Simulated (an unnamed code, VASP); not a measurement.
# Al (Al(100) film of 5 layers) in two plane-wave programs, part 2 of 2

One calculation is typed for both programs; each brings its own data sets. How far apart do they land? Of the first pair: The structure shown is the start of the unnamed-code relaxation below; VASP solves that cell, so the two are compared at the walk's first step.

VASP 6.6.1 and the unnamed code.

So far. Step 3 (VASP: single point, PBE, start cell, pair 1): The run ends at a pressure of -0.57 GPa, with forces up to 0.037 eV/Å.

## (6) VASP: single point, PBE, start cell, pair 2

Level of this step: PBE; plane waves and PAW (Al) (VASP).

The same cell, functional, mesh and smearing now go to VASP, with its own data sets.

Contents of INCAR:

```
SYSTEM = Al
PREC = Accurate
ENCUT = 400
EDIFF = 1E-06
NELM = 120
ISMEAR = 1
SIGMA = 0.2
LREAL = .FALSE.
ALGO = Normal
GGA = PE
NBANDS = 13
LORBIT = 11
LWAVE = .FALSE.
LCHARG = .FALSE.
ISIF = 2
LDIPOL = .TRUE.
IDIPOL = 3
DIPOL = 0.5 0.5 0.239
LVHAR = .TRUE.
LASPH = .TRUE.
GGA_COMPAT = .FALSE.
NELMDL = -8
KPAR = 2
```

Contents of POSCAR:

```
Al
1.0
    2.8081570000      0.0000000000      0.0000000000
    0.0000000000      2.8081570000      0.0000000000
    0.0000000000      0.0000000000     40.0000000000
Al
5
Direct
    0.0000000000      0.0000000000      0.1360927250
    0.5000001781      0.5000001781      0.1881026750
    0.0000000000      0.0000000000      0.2387500000
    0.5000001781      0.5000001781      0.2893973250
    0.0000000000      0.0000000000      0.3414072750
```

Contents of KPOINTS:

```
Automatic mesh
0
Gamma
10 10 1
0 0 0
```

PAW data sets: Al (PBE family, release 64).

The run is started by

```console
mpirun -np 2 vasp_std
```

Numbers of over 12 decimals in the logs are rounded to 6 here.

What it wrote:

```text
[... set-up lines as in an earlier step ...]
 entering main loop
       N       E                     dE             d eps       ncg     rms          rms(c)
DAV:   1     0.499637379048E+02    0.49964E+02   -0.37902E+03   546   0.607E+02
DAV:   2    -0.160560514541E+02   -0.66020E+02   -0.59722E+02   824   0.121E+02
DAV:   3    -0.184305283832E+02   -0.23745E+01   -0.22923E+01   733   0.248E+01
DAV:   4    -0.185136305631E+02   -0.83102E-01   -0.82953E-01   845   0.592E+00
[...]
DAV:  24    -0.178150887313E+02   -0.21525E-05   -0.54212E-08   465   0.919E-04    0.219E-04
DAV:  25    -0.178150901749E+02   -0.14436E-05   -0.34517E-08   442   0.690E-04    0.753E-05
DAV:  26    -0.178150904454E+02   -0.27047E-06   -0.65978E-09   432   0.437E-04
   1 F= -.17815090E+02 E0= -.17816108E+02  d E =0.305358E-02
```

Parts of OUTCAR (step 6):

```text
  Total       -0.9190921     -0.9190921      1.6073945      0.0000000      0.0000000     -0.0000000
  in kB       -4.6683872     -4.6683872      8.1645135      0.0000000      0.0000000     -0.0000000
  external PRESSURE =      -0.3907537 kB  Pullay stress =       0.0000000 kB

 POSITION                                       TOTAL-FORCE (eV/Angst)
 -----------------------------------------------------------------------------------
      0.00000      0.00000      5.44371         0.000000     -0.000000     -0.058288
      1.40408      1.40408      7.52411         0.000000      0.000000     -0.281332
      0.00000      0.00000      9.55000         0.000000     -0.000000     -0.000000
      1.40408      1.40408     11.57589         0.000000      0.000000      0.281332
      0.00000      0.00000     13.65629         0.000000     -0.000000      0.058288
 -----------------------------------------------------------------------------------
    total drift:                                0.000024      0.000024     -0.000016

  FREE ENERGIE OF THE ION-ELECTRON SYSTEM (eV)
  ---------------------------------------------------
  free  energy   TOTEN  =       -17.8150904454 eV

  energy  without entropy=      -17.8181440287  energy(sigma->0) =      -17.81610831

[... 3 further parts left out ...]
[key lines of the parts left out:]
E-fermi :  -0.9453
```

The run ends at a pressure of -0.04 GPa, with forces up to 0.28 eV/Å.

## (7) Comparison

Forces (eV/Å; atoms numbered as in POSCAR):

| atom | unnamed code x, y, z | VASP x, y, z |
| --- | --- | --- |
| Al1 | 0.000, 0.000, -0.060 | 0.000, 0.000, -0.058 |
| Al2 | 0.000, 0.000, -0.281 | 0.000, 0.000, -0.281 |
| Al3 | 0.000, 0.000, 0.000 | 0.000, 0.000, 0.000 |
| Al4 | 0.000, 0.000, 0.281 | 0.000, 0.000, 0.281 |
| Al5 | 0.000, 0.000, 0.060 | 0.000, 0.000, 0.058 |

The forces differ by 0.5 meV/Å r.m.s., which is 0.5 % of the r.m.s. force of 0.105 eV/Å (both taken over all components). With vacuum in the cell, a pressure given here is an average over mostly empty space and none of the material.

## (8) VASP: zone-centre phonons, PBE

Second derivatives magnify differences that forces hide, and they need a tight electronic threshold.

INCAR, as its differences from that of step 6:

```diff
@@ -2,4 +2,4 @@
 PREC = Accurate
-ENCUT = 400
-EDIFF = 1E-06
+ENCUT = 500
+EDIFF = 1E-08
 NELM = 120
@@ -19,2 +19,3 @@
 LVHAR = .TRUE.
+IBRION = 8
 LASPH = .TRUE.
```

Contents of POSCAR:

```
Al
1.0
    2.7868658783      0.0000000000      0.0000000000
    0.0000000000      2.7868658783      0.0000000000
    0.0000000000      0.0000000000     39.9999996320
Al
5
Direct
    0.0000000000      0.0000000000      0.1340493111
    0.5000000000      0.5000000000      0.1860978841
    0.0000000000      0.0000000000      0.2387500022
    0.5000000000      0.5000000000      0.2914021203
    0.0000000000      0.0000000000      0.3434506933
```

Contents of KPOINTS:

```
Automatic mesh
0
Gamma
6 6 1
0 0 0
```

The run is started by

```console
mpirun -np 2 vasp_std
```

What it wrote:

```text
[... set-up lines as in an earlier step ...]
 entering main loop
       N       E                     dE             d eps       ncg     rms          rms(c)
DAV:   1     0.609973807057E+02    0.60997E+02   -0.43394E+03   260   0.731E+02
DAV:   2    -0.155949619871E+02   -0.76592E+02   -0.68004E+02   380   0.130E+02
DAV:   3    -0.185062685155E+02   -0.29113E+01   -0.27855E+01   344   0.272E+01
DAV:   4    -0.186094738404E+02   -0.10321E+00   -0.10289E+00   388   0.661E+00
[...]
DAV:  29    -0.178083534370E+02   -0.78223E-07   -0.27186E-10   214   0.763E-05    0.182E-05
DAV:  30    -0.178083534549E+02   -0.17918E-07   -0.12292E-11   183   0.408E-05    0.625E-06
DAV:  31    -0.178083534645E+02   -0.96360E-08    0.22061E-11   204   0.305E-05
   1 F= -.17808353E+02 E0= -.17799713E+02  d E =-.259221E-01
 Linear response reoptimize wavefunctions to high precision
DAV:   1    -0.178083534649E+02   -0.40444E-09    0.51534E-11   213   0.145E-05
DAV:   2    -0.178083534649E+02    0.18190E-10    0.59217E-11   170   0.992E-06
 Linear response DOF=           6
 Linear response progress:
[...]
RMM:   8    -0.393508455471E-02   -0.79055E-07    0.81649E-09   731   0.859E-05    0.377E-05
RMM:   9    -0.393512450814E-02   -0.39953E-07    0.23959E-09   718   0.284E-05    0.155E-05
RMM:  10    -0.393512723675E-02   -0.27286E-08   -0.26474E-10   739   0.110E-05    0.217E-06
 first order change of Fermi-energy  -0.49334E-04
 force on displaced ion       3 direction 1 :  -1.550   0.000   0.000
 Linear response progress:
  Degree of freedom:   6/  6
       N       E                     dE             d eps       ncg     rms          rms(c)
RMM:   1    -0.406547501562E-01   -0.40655E-01    0.31191E-01   692   0.151E+00
RMM:   2    -0.309250464430E-01    0.97297E-02   -0.74253E-03   444   0.511E-01    0.264E-01
RMM:   3    -0.268638574407E+00   -0.23771E+00   -0.45793E-02   514   0.352E-01    0.108E+00
RMM:   4    -0.177909448449E-01    0.25085E+00   -0.30055E-02   507   0.261E-01    0.250E-02
[...]
RMM:  21    -0.177991237902E-01    0.45835E-07   -0.68476E-10   419   0.103E-05    0.162E-06
RMM:  22    -0.177991092275E-01    0.14563E-07   -0.60610E-10   393   0.599E-06    0.683E-07
RMM:  23    -0.177991006468E-01    0.85808E-08    0.53121E-11   382   0.539E-06    0.342E-07
 first order change of Fermi-energy   0.32540E-01
 force on displaced ion       3 direction 3 :   0.000  -0.000  -5.834
 Linear response finished
```

OUTCAR, selected parts (step 8):

```text
  Total        0.1536962      0.1536962     -1.0817065      0.0000000      0.0000000      0.0000000
  in kB        0.7926501      0.7926501     -5.5786342      0.0000000      0.0000000      0.0000000
  external PRESSURE =      -1.3311113 kB  Pullay stress =       0.0000000 kB

 POSITION                                       TOTAL-FORCE (eV/Angst)
 -----------------------------------------------------------------------------------
      0.00000      0.00000      5.36197        -0.000000     -0.000000      0.096376
      1.39343      1.39343      7.44392         0.000000     -0.000000      0.064871
      0.00000      0.00000      9.55000        -0.000000      0.000000      0.000000
      1.39343      1.39343     11.65608        -0.000000     -0.000000     -0.064871
      0.00000      0.00000     13.73803        -0.000000      0.000000     -0.096376
 -----------------------------------------------------------------------------------
    total drift:                               -0.000000     -0.000000     -0.000007

[... 2 further parts left out ...]
```

## (9) the unnamed code: zone-centre phonons, PBE

The same cell, functional, mesh and smearing now go to the unnamed code, which takes its cutoff from its data sets.

The cell is taken from a series of runs on this material, whose earlier steps may have relaxed, scaled, displaced or heated it; both programs get it as it stands.

Contents of input.yaml:

```yaml
crystal:
  lattice:
    - [2.7868658783, 0.0, 0.0]
    - [0.0, 2.7868658783, 0.0]
    - [0.0, 0.0, 39.999999632]
  atoms:
    - { symbol: Al, position: [0.0, 0.0, 0.1340493111] }
    - { symbol: Al, position: [0.5, 0.5, 0.1860978841] }
    - { symbol: Al, position: [0.0, 0.0, 0.2387500022] }
    - { symbol: Al, position: [0.5, 0.5, 0.2914021203] }
    - { symbol: Al, position: [0.0, 0.0, 0.3434506933] }
  periodic: [true, true, false]
kpoints:
  mp_grid: { grid: [6, 6, 1] }
hamiltonian:
  xc: pbe
scf:
  occupations: { method: methfessel_paxton, width: 0.2 }
output:
  eigenvalues: true
phonons:
  method: dfpt
  qmesh: [2, 2, 1]
  temperatures: { t_max: 1000, t_step: 50 }
  qpath:
    path: [[0.0, 0.0, 0.0], [0.0, 0.5, 0.0], [0.5, 0.5, 0.0], [0.0, 0.0, 0.0]]
    npoints: 10
```

The run is started by

```console
dft run input.yaml --threads 4 --pin off --max-ram 16384MiB --backend cpu --events-out ev --progress --plain --runs-dir out
```

What it wrote:

```text
[...]
Crystal: 5 atoms, lattice volume = 310.665 Å³
Basis set: ecut = 420 eV, 6193 PW (Γ), exchange–correlation on 40×40×800 points (8 copies of the dense FFT grid, shifted against one another)
Bands: 13, of which v1, the nominal top of the filled ones, is band 8 counted from 1 (7 counted from 0)
Symmetry: 16 space group operations
k-points: 10 of 36
[...]
largest difference from the sums on the solved wave vectors: F 3.75e-2 eV, S 9.80e-5 and C_V 6.05e-5 eV/K
  zero-point energy: 0.176526 eV/cell   skipped modes (ω ≤ 0): 7, of them read as no rigid motion or as one in doubt: 4 (4.132e-2 modes/cell left out, lowest -23.63 cm⁻¹)   left out of the sums: 3.17e-3 of the cell's modes: C_V's classical limit lies that fraction below 3 k_B per atom; for a crystal, a wire or a layer, F and S can be off by more, and a phonons.interpolated_qmesh denser along its periods is the remedy for the sampling
[key lines of the parts left out:]
SCF converged after 10 iterations
Free energy (F): -2686.588898 eV
Fermi energy:    -4.230934 eV
```

Run time: 43 s. Hardware: 4 threads of Arm Neoverse V1, shared host; peak memory 0.87 GiB.

## (10) Differences

What differs besides the data sets and the points named for the pairs above, as far as they apply: VASP's run holds the zone centre alone; the cutoff is 420 eV in the unnamed code and 500 eV in VASP. Total energies have different zeros and are not compared.

Compared:

| quantity | unnamed code | VASP | difference |
| --- | --- | --- | --- |
| optical mode 1 to 2 (cm⁻¹) | 32.0 | 40.7 | -8.7 |
| optical mode 3 (cm⁻¹) | 93.2 | 92.9 | +0.25 % |
| optical mode 4 to 5 (cm⁻¹) | 117.0 | 117.0 | +0.01 % |
| optical mode 6 to 7 (cm⁻¹) | 127.8 | 142.7 | -10.48 % |
| optical mode 8 to 9 (cm⁻¹) | 171.0 | 171.3 | -0.17 % |
| optical mode 10 (cm⁻¹) | 219.6 | 219.4 | +0.08 % |
| optical mode 11 (cm⁻¹) | 250.0 | 249.9 | +0.04 % |
| optical mode 12 (cm⁻¹) | 286.6 | 289.9 | -1.17 % |

Modes are paired by rising frequency, not by their patterns, so a pair may set unlike modes beside each other; they are those without the splitting of longitudinal modes. With vacuum in the cell, a pressure given here is an average over mostly empty space and none of the material.

## (11) What came out

```
r.m.s. force difference (single point, PBE, start cell, pair 1)                                                   : 0.87 meV/Å
r.m.s. force difference (single point, PBE, start cell, pair 2)                                                   : 0.5 meV/Å
r.m.s. difference of the optical zone-centre modes, each program's sorted by frequency (zone-centre phonons, PBE) : 7.1 cm⁻¹
difference in optical mode 6 to 7 (zone-centre phonons, PBE)                                                      : -10.5 %
```

**Reading.** The r.m.s. force difference is 0.87 meV/Å (single point, PBE, start cell, pair 1), within the 12 meV/Å picked in this series as the mark of a large difference. Among the rows given in per cent, the largest difference of the zone-centre phonons, PBE pair is in optical mode 6 to 7, -10.5 %. What causes the difference of the zone-centre phonons, PBE pair stays open here. 2 further runs of this series are not shown here. Such differences can come from data sets, numerical settings and the points named under the comparisons, not from the functional's error against experiment.

## A check: the dipole correction in a response run

The input of VASP's phonon run in step 8 combines linear response (IBRION = 8) with the dipole correction (LDIPOL). VASP doesn't warn of that, but in this version the combination can spoil the modes that move atoms along the normal.

The rerun leaves the dipole correction out. Changes to INCAR:

```diff
-LDIPOL = .TRUE.
-IDIPOL = 3
-DIPOL = 0.5 0.5 0.239
-LVHAR = .TRUE.
-KPAR = 2
+KPAR = 4
```

KPAR shares the k points among the ranks. Before and after:

| run | LDIPOL |
| --- | --- |
| first run | on |
| rerun | off |
| finite displacements | on |

The modes in cm⁻¹, with imaginary ones negative and each column sorted, so that a row need not be the same vibration throughout:

| no. | first run | rerun | finite displacements | unnamed code, unchanged |
| --- | --- | --- | --- | --- |
| 1 | -0.9 | 0.0 | -0.1 | 0.0 |
| 2 | 0.0 | 0.0 | -0.1 | 0.0 |
| 3 | 0.0 | 0.0 | 0.0 | 0.0 |
| 4 | 40.7 | 40.7 | 31.8 | 32.0 |
| 5 | 40.7 | 40.7 | 31.8 | 32.0 |
| 6 | 92.9 | 92.9 | 93.0 | 93.2 |
| 7 | 117.0 | 117.0 | 117.0 | 117.0 |
| 8 | 117.0 | 117.0 | 117.0 | 117.0 |
| 9 | 142.7 | 142.7 | 127.9 | 127.8 |
| 10 | 142.7 | 142.7 | 127.9 | 127.8 |
| 11 | 171.3 | 171.3 | 171.0 | 171.0 |
| 12 | 171.3 | 171.3 | 171.0 | 171.0 |
| 13 | 219.4 | 219.4 | 219.4 | 219.6 |
| 14 | 249.9 | 249.8 | 249.9 | 250.0 |
| 15 | 289.9 | 289.9 | 286.4 | 286.6 |

Finite displacements (IBRION = 6) are an independent check, and do work with the dipole correction. Row by row, the rerun and that check differ most at no. 4 (40.7 against 31.8 cm⁻¹), no. 9 (142.7 against 127.9 cm⁻¹) and no. 10 (142.7 against 127.9 cm⁻¹). Where the two methods differ, the frequency stays in doubt. The first run was on 2 MPI ranks of Intel Xeon Platinum 8259CL at 2.50GHz (Skylake/Cascade Lake), shared host. The new runs used another build of VASP 6.6.1, on 4 MPI ranks of AMD EPYC (Zen 4) in a virtual machine, shared host.

Row by row, the first run and the rerun differ by at most 1.0 cm⁻¹. Row by row, the rerun and the unnamed code differ most at no. 4 (40.7 against 32.0 cm⁻¹), no. 9 (142.7 against 127.8 cm⁻¹) and no. 10 (142.7 against 127.8 cm⁻¹). The other numbers above are still those of the first settings.

[Lines on the potential files, build, host, timing and source positions are cut from VASP's logs without a mark.]

[Logs are printed without paths, hosts, clocks, repeated set-up lines and the standing remarks that a program may print on its own settings, such as how far it seeks lower states.]

[Hosts, paths, dates, database ids (printed as entryN), source tags and the programs' standing remarks are cut or masked in the printed files.]
